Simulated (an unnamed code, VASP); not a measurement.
# Cross-check of Te2Pt between VASP and the unnamed code

Aim: how closely do two programs agree when they are given the same cell, functional and k mesh? The cell is taken from a series of runs on this material, whose earlier steps may have relaxed, scaled, displaced or heated it; both programs get it as it stands.

Method: plane waves, with VASP 6.6.1 beside it; PBE, in the unnamed code.

### 1. The starting structure

The cell holds 3 atoms: 1 Pt and 2 Te. Its edges and angles: a = 3.865 Å, b = 3.894 Å, c = 31.000 Å, α = 90.0°, β = 90.0°, γ = 119.8°. Vacuum lies along c.

As a file:

```cif
data_structure
_symmetry_space_group_name_H-M 'P 1'
_symmetry_Int_Tables_number 1
_cell_length_a 3.8645
_cell_length_b 3.8939
_cell_length_c 31.0000
_cell_angle_alpha 90.000
_cell_angle_beta 90.000
_cell_angle_gamma 119.751
_cell_volume 405.00
loop_
_atom_site_label
_atom_site_type_symbol
_atom_site_fract_x
_atom_site_fract_y
_atom_site_fract_z
_atom_site_occupancy
Pt1 Pt 0.33460 0.66919 0.32258 1
Te2 Te 0.66604 0.33207 0.37276 1
Te3 Te 0.66604 0.33207 0.27240 1
```

### 2. VASP: zone-centre phonons, PBE

Second derivatives magnify differences that forces hide, and they need a tight electronic threshold.

Lines of VASP's logs that name or quote its potential files are left out.

INCAR

```
SYSTEM = Te2Pt
PREC = Accurate
ENCUT = 500
EDIFF = 1E-08
NELM = 120
ISMEAR = 1
SIGMA = 0.2
LREAL = .FALSE.
ALGO = Normal
GGA = PE
NBANDS = 17
LASPH = .TRUE.
LORBIT = 11
LWAVE = .FALSE.
LCHARG = .FALSE.
ISIF = 2
LDIPOL = .TRUE.
IDIPOL = 3
DIPOL = 0.5 0.5 0.323
LVHAR = .TRUE.
IBRION = 8
GGA_COMPAT = .FALSE.
NELMDL = -8
KPAR = 2
```

POSCAR

```
Te2Pt
1.0
    3.8645415981      0.0000000000      0.0000000000
   -1.9322707991      3.3805971697      0.0000000000
    0.0000000000      0.0000000000     31.0000000000
Pt Te
1 2
Direct
    0.3345965663      0.6691931325      0.3225806452
    0.6660350502      0.3320701004      0.3727580797
    0.6660350502      0.3320701004      0.2724032106
```

KPOINTS

```
Automatic mesh
0
Gamma
12 12 1
0 0 0
```

Potentials, in the order of the species: Pt and Te (PBE family, release 64).

Command:

```bash
$ mpirun -np 2 vasp_std
```

Numbers of over 12 decimals in the logs are rounded to 6 here.

The program printed:

```text
[banner, memory and clock lines left out]
running    2 mpi-ranks, on    1 nodes
 distrk:  each k-point on    1 cores,    2 groups
 distr:  one band on    1 cores,    1 groups

 POSCAR found type information on POSCAR PtTe
 POSCAR found :  2 types and       3 ions
 LDA part: xc-table for (Slater+PW92), standard interpolation
 POSCAR, INCAR and KPOINTS ok, starting setup
 FFT: planning ... GRIDC
 FFT: planning ... GRID_SOFT
 FFT: planning ... GRID
 WAVECAR not read
 entering main loop
       N       E                     dE             d eps       ncg     rms          rms(c)
DAV:   1     0.159094015987E+03    0.15909E+03   -0.62965E+03  1462   0.856E+02
DAV:   2     0.521554952543E+01   -0.15388E+03   -0.14638E+03  2475   0.145E+02
DAV:   3    -0.125902250488E+02   -0.17806E+02   -0.17634E+02  1851   0.606E+01
DAV:   4    -0.129188047746E+02   -0.32858E+00   -0.32775E+00  2107   0.994E+00
DAV:   5    -0.129245350920E+02   -0.57303E-02   -0.57301E-02  2319   0.121E+00
DAV:   6    -0.129245890380E+02   -0.53946E-04   -0.53945E-04  2249   0.976E-02
DAV:   7    -0.129245912905E+02   -0.22524E-05   -0.22524E-05  2338   0.162E-02
DAV:   8    -0.129245913382E+02   -0.47670E-07   -0.47674E-07  2289   0.184E-03    0.131E+01
DAV:   9    -0.127019348915E+02    0.22266E+00   -0.14198E+00  1492   0.930E+00    0.809E+00
DAV:  10    -0.127419786913E+02   -0.40044E-01   -0.12874E+00  1770   0.963E+00    0.274E+00
DAV:  11    -0.125872322745E+02    0.15475E+00   -0.55829E-01  1644   0.613E+00    0.396E-01
DAV:  12    -0.125897221566E+02   -0.24899E-02   -0.38144E-02  1941   0.113E+00    0.288E-01
DAV:  13    -0.125890436026E+02    0.67855E-03   -0.24787E-03  1903   0.390E-01    0.125E-01
DAV:  14    -0.125890432217E+02    0.38088E-06   -0.94639E-05  1990   0.672E-02    0.668E-02
[...]
DAV:  24    -0.125891758342E+02   -0.82467E-06   -0.35682E-08  1465   0.599E-04    0.591E-04
DAV:  25    -0.125891761393E+02   -0.30507E-06   -0.27917E-09  1508   0.328E-04    0.205E-04
DAV:  26    -0.125891763009E+02   -0.16157E-06   -0.36645E-09  1387   0.331E-04    0.239E-04
DAV:  27    -0.125891763602E+02   -0.59318E-07    0.18925E-10  1522   0.772E-05    0.118E-04
DAV:  28    -0.125891764532E+02   -0.92988E-07   -0.13283E-09  1465   0.183E-04    0.128E-04
DAV:  29    -0.125891764714E+02   -0.18188E-07    0.33302E-10  1535   0.823E-05    0.683E-05
DAV:  30    -0.125891764937E+02   -0.22324E-07    0.18375E-10  1457   0.122E-04    0.309E-05
DAV:  31    -0.125891764979E+02   -0.41705E-08    0.41927E-10  1431   0.247E-05
   1 F= -.12589176E+02 E0= -.12588039E+02  d E =-.341137E-02
 Linear response reoptimize wavefunctions to high precision
DAV:   1    -0.125891765021E+02   -0.42571E-08    0.41190E-10  1136   0.134E-05
DAV:   2    -0.125891765021E+02   -0.13642E-10    0.42605E-10  1325   0.411E-06
 Linear response DOF=           6
 Linear response progress:
  Degree of freedom:   1/  6
       N       E                     dE             d eps       ncg     rms          rms(c)
RMM:   1    -0.259102879751E+00   -0.25910E+00   -0.27534E-01  4576   0.327E+00
RMM:   2    -0.254842212016E+00    0.42607E-02   -0.62234E-03  3862   0.461E-01    0.164E-01
RMM:   3    -0.254974202308E+00   -0.13199E-03   -0.27632E-04  3822   0.106E-01    0.100E-01
RMM:   4    -0.255597983913E+00   -0.62378E-03   -0.42247E-04  3986   0.116E-01    0.182E-02
RMM:   5    -0.255530148672E+00    0.67835E-04   -0.24321E-05  4015   0.309E-02    0.792E-03
RMM:   6    -0.255513930698E+00    0.16218E-04   -0.36847E-06  4100   0.106E-02    0.169E-03
RMM:   7    -0.255502469534E+00    0.11461E-04   -0.46579E-07  4277   0.466E-03    0.102E-03
RMM:   8    -0.255494168445E+00    0.83011E-05   -0.51252E-08  4259   0.127E-03    0.373E-04
RMM:   9    -0.255490943644E+00    0.32248E-05   -0.33273E-07  4396   0.603E-04    0.128E-04
RMM:  10    -0.255490576526E+00    0.36712E-06    0.72483E-07  4299   0.234E-04    0.287E-05
RMM:  11    -0.255490856973E+00   -0.28045E-06   -0.81738E-08  4569   0.677E-05    0.145E-05
RMM:  12    -0.255491072354E+00   -0.21538E-06   -0.90919E-08  4382   0.312E-05    0.337E-06
RMM:  13    -0.255491123530E+00   -0.51176E-07   -0.21249E-08  4640   0.135E-05    0.132E-06
[...]
RMM:   1    -0.259173675618E+00   -0.25917E+00   -0.27548E-01  2680   0.327E+00
RMM:   2    -0.254924348085E+00    0.42493E-02   -0.63299E-03  2241   0.463E-01    0.164E-01
RMM:   3    -0.255064427055E+00   -0.14008E-03   -0.27100E-04  2214   0.105E-01    0.101E-01
RMM:   4    -0.255686841681E+00   -0.62241E-03   -0.40712E-04  2339   0.114E-01    0.179E-02
RMM:   5    -0.255620776194E+00    0.66065E-04   -0.22929E-05  2389   0.295E-02    0.811E-03
RMM:   6    -0.255600312838E+00    0.20463E-04   -0.45942E-06  2421   0.114E-02    0.180E-03
RMM:   7    -0.255591568418E+00    0.87444E-05   -0.44007E-07  2528   0.445E-03    0.106E-03
RMM:   8    -0.255584004135E+00    0.75643E-05   -0.18926E-07  2547   0.127E-03    0.572E-04
RMM:   9    -0.255578491138E+00    0.55130E-05   -0.11757E-08  2544   0.835E-04    0.127E-04
RMM:  10    -0.255578037637E+00    0.45350E-06   -0.31594E-09  2581   0.240E-04    0.322E-05
RMM:  11    -0.255578261243E+00   -0.22361E-06   -0.12468E-09  2617   0.765E-05    0.218E-05
RMM:  12    -0.255578643905E+00   -0.38266E-06   -0.75763E-09  2552   0.600E-05    0.887E-06
[...]
RMM:   9    -0.274832465013E+00   -0.33809E-04   -0.53742E-06  2570   0.888E-03    0.163E-03
RMM:  10    -0.274842964218E+00   -0.10499E-04   -0.50930E-07  2627   0.232E-03    0.121E-03
RMM:  11    -0.274855106113E+00   -0.12142E-04   -0.82293E-07  2528   0.209E-03    0.721E-04
RMM:  12    -0.274869884133E+00   -0.14778E-04   -0.12799E-06  2643   0.189E-03    0.472E-04
RMM:  13    -0.274877305434E+00   -0.74213E-05   -0.90318E-07  2754   0.110E-03    0.316E-04
RMM:  14    -0.274881438911E+00   -0.41335E-05   -0.29711E-07  2657   0.808E-04    0.147E-04
[...]
RMM:  19    -0.274877324484E+00    0.57731E-06   -0.50350E-08  2733   0.627E-05    0.624E-06
RMM:  20    -0.274877269523E+00    0.54961E-07   -0.21859E-09  2648   0.231E-05    0.553E-06
RMM:  21    -0.274877243909E+00    0.25614E-07    0.20149E-08  2566   0.162E-05    0.242E-06
RMM:  22    -0.274877278350E+00   -0.34441E-07    0.10897E-09  2375   0.903E-06    0.159E-06
RMM:  23    -0.274877325737E+00   -0.47386E-07    0.20942E-09  2331   0.814E-06    0.114E-06
RMM:  24    -0.274877359868E+00   -0.34131E-07    0.19425E-09  2274   0.668E-06    0.470E-07
RMM:  25    -0.274877387044E+00   -0.27176E-07    0.18801E-09  2166   0.652E-06    0.418E-07
RMM:  26    -0.274877388994E+00   -0.19503E-08    0.23001E-10  1951   0.609E-06    0.210E-07
 first order change of Fermi-energy  -0.37254E-01
 force on displaced ion       1 direction 3 :  -0.000   0.000  -3.844
 Linear response progress:
  Degree of freedom:   4/  6
       N       E                     dE             d eps       ncg     rms          rms(c)
RMM:   1    -0.408856222673E-01   -0.40886E-01    0.29067E-02  6210   0.103E+00
RMM:   2    -0.403210731619E-01    0.56455E-03   -0.18195E-03  4120   0.220E-01    0.744E-02
RMM:   3    -0.402370823830E-01    0.83991E-04   -0.11543E-04  4086   0.592E-02    0.473E-02
RMM:   4    -0.401621047685E-01    0.74978E-04   -0.24167E-05  4248   0.271E-02    0.157E-02
RMM:   5    -0.401426706740E-01    0.19434E-04   -0.22827E-06  4410   0.876E-03    0.441E-03
RMM:   6    -0.401413020315E-01    0.13686E-05   -0.24859E-07  4463   0.326E-03    0.159E-03
RMM:   7    -0.401410901597E-01    0.21187E-06    0.88407E-08  4522   0.799E-04    0.922E-04
RMM:   8    -0.401407199403E-01    0.37022E-06   -0.11593E-07  4461   0.525E-04    0.224E-04
RMM:   9    -0.401406455772E-01    0.74363E-07    0.39870E-08  4496   0.233E-04    0.901E-05
RMM:  10    -0.401406282126E-01    0.17365E-07    0.45289E-08  4524   0.655E-05    0.461E-05
RMM:  11    -0.401406354379E-01   -0.72253E-08   -0.19556E-08  4523   0.364E-05    0.180E-05
 first order change of Fermi-energy  -0.13751E-03
 force on displaced ion       2 direction 1 :  -3.259  -0.005   0.001
 Linear response progress:
  Degree of freedom:   5/  6
       N       E                     dE             d eps       ncg     rms          rms(c)
RMM:   1    -0.411387777744E-01   -0.41139E-01    0.29222E-02  3594   0.103E+00
RMM:   2    -0.405164502352E-01    0.62233E-03   -0.18252E-03  2381   0.222E-01    0.757E-02
RMM:   3    -0.404355920539E-01    0.80858E-04   -0.11014E-04  2361   0.603E-02    0.483E-02
RMM:   4    -0.403648095851E-01    0.70782E-04   -0.20107E-05  2494   0.275E-02    0.163E-02
RMM:   5    -0.403473668314E-01    0.17443E-04   -0.27784E-06  2578   0.966E-03    0.537E-03
RMM:   6    -0.403461414028E-01    0.12254E-05   -0.98775E-07  2593   0.446E-03    0.353E-03
RMM:   7    -0.403453181509E-01    0.82325E-06   -0.51151E-07  2586   0.227E-03    0.106E-03
RMM:   8    -0.403449277751E-01    0.39038E-06   -0.10619E-07  2618   0.650E-04    0.231E-04
RMM:   9    -0.403447607364E-01    0.16704E-06    0.53382E-08  2624   0.328E-04    0.890E-05
RMM:  10    -0.403447264402E-01    0.34296E-07   -0.94488E-09  2617   0.120E-04    0.513E-05
RMM:  11    -0.403446812738E-01    0.45166E-07   -0.22994E-09  2608   0.642E-05    0.228E-05
RMM:  12    -0.403447000515E-01   -0.18778E-07    0.34055E-08  2683   0.213E-05    0.691E-06
RMM:  13    -0.403447099864E-01   -0.99350E-08    0.13000E-08  2599   0.218E-05    0.625E-06
 first order change of Fermi-energy   0.84857E-02
 force on displaced ion       2 direction 2 :   0.000  -3.243   0.008
 Linear response progress:
  Degree of freedom:   6/  6
       N       E                     dE             d eps       ncg     rms          rms(c)
RMM:   1    -0.759900160862E-01   -0.75990E-01    0.10335E-01  4129   0.122E+00
RMM:   2    -0.749074292279E-01    0.10826E-02   -0.32818E-03  2540   0.350E-01    0.297E-01
RMM:   3    -0.758644675434E-01   -0.95704E-03   -0.22027E-02  2761   0.488E-01    0.365E-01
[... 3 lines left out ...]
RMM:   7    -0.692520266778E-01   -0.10312E-03   -0.50289E-06  2597   0.118E-02    0.484E-03
RMM:   8    -0.692880131176E-01   -0.35986E-04   -0.16278E-06  2605   0.642E-03    0.279E-03
RMM:   9    -0.692974772795E-01   -0.94642E-05   -0.24555E-07  2609   0.237E-03    0.198E-03
RMM:  10    -0.693545135664E-01   -0.57036E-04   -0.23305E-06  2629   0.444E-03    0.112E-03
RMM:  11    -0.693545736406E-01   -0.60074E-07   -0.17155E-07  2632   0.728E-04    0.928E-04
RMM:  12    -0.693777092652E-01   -0.23136E-04   -0.47447E-07  2635   0.158E-03    0.403E-04
RMM:  13    -0.693884753935E-01   -0.10766E-04    0.22018E-07  2733   0.821E-04    0.453E-04
RMM:  14    -0.693919840207E-01   -0.35086E-05   -0.22019E-07  2828   0.829E-04    0.381E-04
[...]
RMM:  20    -0.693904551043E-01    0.21542E-06   -0.43115E-08  2748   0.397E-05    0.588E-06
RMM:  21    -0.693903652879E-01    0.89816E-07   -0.23315E-08  2690   0.213E-05    0.490E-06
RMM:  22    -0.693903827866E-01   -0.17499E-07   -0.22200E-09  2460   0.131E-05    0.115E-06
RMM:  23    -0.693904081185E-01   -0.25332E-07    0.17452E-08  2411   0.103E-05    0.868E-07
RMM:  24    -0.693904672343E-01   -0.59116E-07    0.19487E-09  2405   0.965E-06    0.743E-07
RMM:  25    -0.693904997576E-01   -0.32523E-07    0.43146E-09  2299   0.874E-06    0.171E-06
RMM:  26    -0.693905191947E-01   -0.19437E-07    0.26934E-09  2167   0.856E-06    0.277E-07
RMM:  27    -0.693905242896E-01   -0.50948E-08    0.32781E-09  2033   0.831E-06    0.124E-07
 first order change of Fermi-energy  -0.10764E+01
 force on displaced ion       2 direction 3 :   0.000  -0.006  -7.421
 Linear response finished
```

From OUTCAR (step 2):

```text
ion  position               nearest neighbor table
   1  0.335  0.669  0.323-   2 2.73   3 2.73   2 2.73   2 2.73   3 2.73   3 2.73
   2  0.666  0.332  0.373-   1 2.73   1 2.73   1 2.73   3 3.11
   3  0.666  0.332  0.272-   1 2.73   1 2.73   1 2.73   2 3.11

  LATTYP: Found a base centered orthorhombic cell.
 ALAT       =     3.8645415981
 B/A-ratio  =     1.7495462703
 C/A-ratio  =     8.0216499714

 Subroutine GETGRP returns: Found  4 space group operations
 (whereof  2 operations were pure point group operations)

The static configuration has the point symmetry C_1h.
 The point group associated with its full space group is C_2v.

 Found     43 irreducible k-points:

   k-points           NKPTS =     43   k-points in BZ     NKDIM =     43   number of bands    NBANDS=     17

   dimension x,y,z NGX =    28 NGY =   28 NGZ =  240
   dimension x,y,z NGXF=    56 NGYF=   56 NGZF=  480

   ENCUT  =  500.0 eV  36.75 Ry    6.06 a.u.   7.05  7.10 56.52*2*pi/ulx,y,z

   NELECT =      22.0000    total number of electrons

 k-points in reciprocal lattice and weights: Automatic mesh
   0.00000000  0.00000000  0.00000000       0.007
   0.08333333  0.00000000  0.00000000       0.028
   0.16666667  0.00000000  0.00000000       0.028
   0.25000000  0.00000000  0.00000000       0.028
   0.33333333 -0.00000000  0.00000000       0.028
   0.41666667  0.00000000  0.00000000       0.028
   0.50000000  0.00000000  0.00000000       0.014
   0.00000000  0.08333333  0.00000000       0.014
   0.08333333  0.08333333  0.00000000       0.028
[...]
0.16666667  0.41666667  0.00000000       0.014
   0.00000000  0.50000000  0.00000000       0.007

 dipolmoment           0.000000      0.000000     -0.000000 electrons x Angstroem

 average (electrostatic) potential at core
       1 -76.2628       2 -97.1582       3 -97.1582

  Total        0.3121680      0.0548656     -0.0747229     -0.0000000      0.0000000      0.0000000
  in kB        1.2349398      0.2170488     -0.2956045     -0.0000000      0.0000000      0.0000000
  external PRESSURE =       0.3854614 kB  Pullay stress =       0.0000000 kB

  energy-cutoff  :      500.00
  volume of cell :      405.00
      direct lattice vectors                 reciprocal lattice vectors
     3.864541598  0.000000000  0.000000000     0.258762902  0.147902863  0.000000000
    -1.932270799  3.380597170  0.000000000     0.000000000  0.295805726  0.000000000
     0.000000000  0.000000000 31.000000000     0.000000000  0.000000000  0.032258065

 POSITION                                       TOTAL-FORCE (eV/Angst)
 -----------------------------------------------------------------------------------
      0.00000      2.26227     10.00000         0.000000     -0.000728      0.000000
      1.93227      1.12260     11.55550        -0.000000      0.000364     -0.019529
      1.93227      1.12260      8.44450        -0.000000      0.000364      0.019529
 -----------------------------------------------------------------------------------
    total drift:                                0.000000      0.000395      0.000006

 Eigenvectors and eigenvalues of the dynamical matrix
 ----------------------------------------------------

   1 f  =    4.686538 THz    29.446384 2PiTHz  156.326066 cm-1    19.381953 meV
             X         Y         Z           dx          dy          dz
      0.000000  2.262272 10.000000     0.000000   -0.010389   -0.000000
      1.932271  1.122595 11.555500    -0.000000    0.006607   -0.707038
      1.932271  1.122595  8.444500    -0.000000    0.006607    0.707038

   2 f  =    3.522559 THz    22.132890 2PiTHz  117.499914 cm-1    14.568126 meV
             X         Y         Z           dx          dy          dz
      0.000000  2.262272 10.000000    -0.752897    0.000000    0.000000
      1.932271  1.122595 11.555500     0.465374   -0.000000   -0.000000
      1.932271  1.122595  8.444500     0.465374   -0.000000    0.000000

   3 f  =    3.496820 THz    21.971170 2PiTHz  116.641368 cm-1    14.461680 meV
             X         Y         Z           dx          dy          dz
      0.000000  2.262272 10.000000    -0.000000   -0.753112    0.000000
      1.932271  1.122595 11.555500     0.000000    0.465095    0.009879
      1.932271  1.122595  8.444500     0.000000    0.465095   -0.009879

   4 f  =    3.392111 THz    21.313262 2PiTHz  113.148645 cm-1    14.028638 meV
             X         Y         Z           dx          dy          dz
      0.000000  2.262272 10.000000    -0.000000   -0.000000   -0.655162
      1.932271  1.122595 11.555500    -0.000000    0.025771    0.533589
      1.932271  1.122595  8.444500     0.000000   -0.025771    0.533589

   5 f  =    2.669343 THz    16.771977 2PiTHz   89.039700 cm-1    11.039511 meV
             X         Y         Z           dx          dy          dz
      0.000000  2.262272 10.000000    -0.000000    0.000000    0.018992
      1.932271  1.122595 11.555500    -0.000000    0.706622   -0.022469
      1.932271  1.122595  8.444500     0.000000   -0.706622   -0.022469

   6 f  =    2.666316 THz    16.752960 2PiTHz   88.938741 cm-1    11.026994 meV
             X         Y         Z           dx          dy          dz
      0.000000  2.262272 10.000000    -0.000000    0.000000    0.000000
      1.932271  1.122595 11.555500     0.707107    0.000000   -0.000000
      1.932271  1.122595  8.444500    -0.707107   -0.000000   -0.000000

   7 f/i=    0.000341 THz     0.002145 2PiTHz    0.011386 cm-1     0.001412 meV
             X         Y         Z           dx          dy          dz
      0.000000  2.262272 10.000000     0.658138    0.000000   -0.000000
      1.932271  1.122595 11.555500     0.532379    0.000000    0.000000
      1.932271  1.122595  8.444500     0.532379    0.000000   -0.000000

   8 f/i=    0.002084 THz     0.013095 2PiTHz    0.069519 cm-1     0.008619 meV
             X         Y         Z           dx          dy          dz
      0.000000  2.262272 10.000000     0.000000   -0.657810   -0.000000
      1.932271  1.122595 11.555500     0.000000   -0.532581   -0.000144
      1.932271  1.122595  8.444500     0.000000   -0.532581    0.000144

   9 f/i=    0.469693 THz     2.951171 2PiTHz   15.667288 cm-1     1.942495 meV
             X         Y         Z           dx          dy          dz
      0.000000  2.262272 10.000000     0.000000   -0.000000    0.755249
      1.932271  1.122595 11.555500    -0.000000    0.004587    0.463442
      1.932271  1.122595  8.444500     0.000000   -0.004587    0.463442

 ELASTIC MODULI CONTR FROM IONIC RELAXATION (kBar)
 Direction    XX          YY          ZZ          XY          YZ          ZX
 --------------------------------------------------------------------------------
 XX        -109.7465    -47.5460   -129.8592      0.0000      0.0000     -0.0000
 YY         -47.5460   -116.1320   -134.9850      0.0000      0.0000     -0.0000
 ZZ        -129.8592   -134.9850   -218.5326      0.0000      0.0000     -0.0000
 XY           0.0000      0.0000      0.0000    -32.7908     -0.0000     -0.0000
 YZ           0.0000      0.0000      0.0000     -0.0000    -65.4111      0.0000
 ZX          -0.0000     -0.0000     -0.0000     -0.0000      0.0000    -64.6889
 --------------------------------------------------------------------------------

 vacuum level on the upper side and lower side of the slab         2.327         2.327
```

Energies printed during the response cycles are not total energies of the cell.

### Rerun: the dipole correction in a response run

The input of VASP's phonon run in step 2 combines linear response (IBRION = 8) with the dipole correction (LDIPOL). VASP doesn't warn of that, but in this version the combination can spoil the modes that move atoms along the normal. The modes show it: a free slab can be moved in any direction at no cost, so three of them must be zero, yet only two lie within 10 cm⁻¹ of zero.

The rerun leaves the dipole correction out. Changes to INCAR:

```diff
-LDIPOL = .TRUE.
-IDIPOL = 3
-DIPOL = 0.5 0.5 0.323
-LVHAR = .TRUE.
-KPAR = 2
+KPAR = 16
```

KPAR shares the k points among the ranks. The runs side by side:

| run | LDIPOL |
| --- | --- |
| first run | on |
| rerun | off |
| finite displacements | on |

The modes in cm⁻¹, with imaginary ones negative and each column sorted, so that a row need not be the same vibration throughout:

| no. | first run | rerun | finite displacements |
| --- | --- | --- | --- |
| 1 | -15.7 | -0.1 | -0.1 |
| 2 | -0.1 | 0.0 | 0.0 |
| 3 | 0.0 | 0.0 | 0.0 |
| 4 | 88.9 | 88.9 | 89.0 |
| 5 | 89.0 | 89.0 | 89.1 |
| 6 | 113.1 | 112.7 | 112.7 |
| 7 | 116.6 | 116.6 | 116.8 |
| 8 | 117.5 | 117.5 | 117.6 |
| 9 | 156.3 | 156.4 | 156.4 |

Finite displacements (IBRION = 6) are an independent check, and do work with the dipole correction. Row by row, the rerun and that check differ by at most 0.2 cm⁻¹. The first run was on 2 MPI ranks of Intel Xeon 6975P-C (Granite Rapids), shared host. The new runs used another build of VASP 6.6.1, on 16 MPI ranks of AMD EPYC (Zen 4) in a virtual machine, shared host.

Row by row, the first run and the rerun differ most at no. 1 (-15.7 against -0.1 cm⁻¹). These values supersede the first ones. Other numbers and conclusions above still rest on the first settings, and may be off too.

[end of part 1 of 2]

[Lines on the potential files, build, host, timing and source positions are cut from VASP's logs without a mark.]

[Logs are printed without paths, hosts, clocks, repeated set-up lines and the standing remarks that a program may print on its own settings, such as how far it seeks lower states.]

[Hosts, paths, dates, database ids (printed as entryN), source tags and the programs' standing remarks are cut or masked in the printed files.]

[VASP runs that did not converge can be left out without a line of their own.]
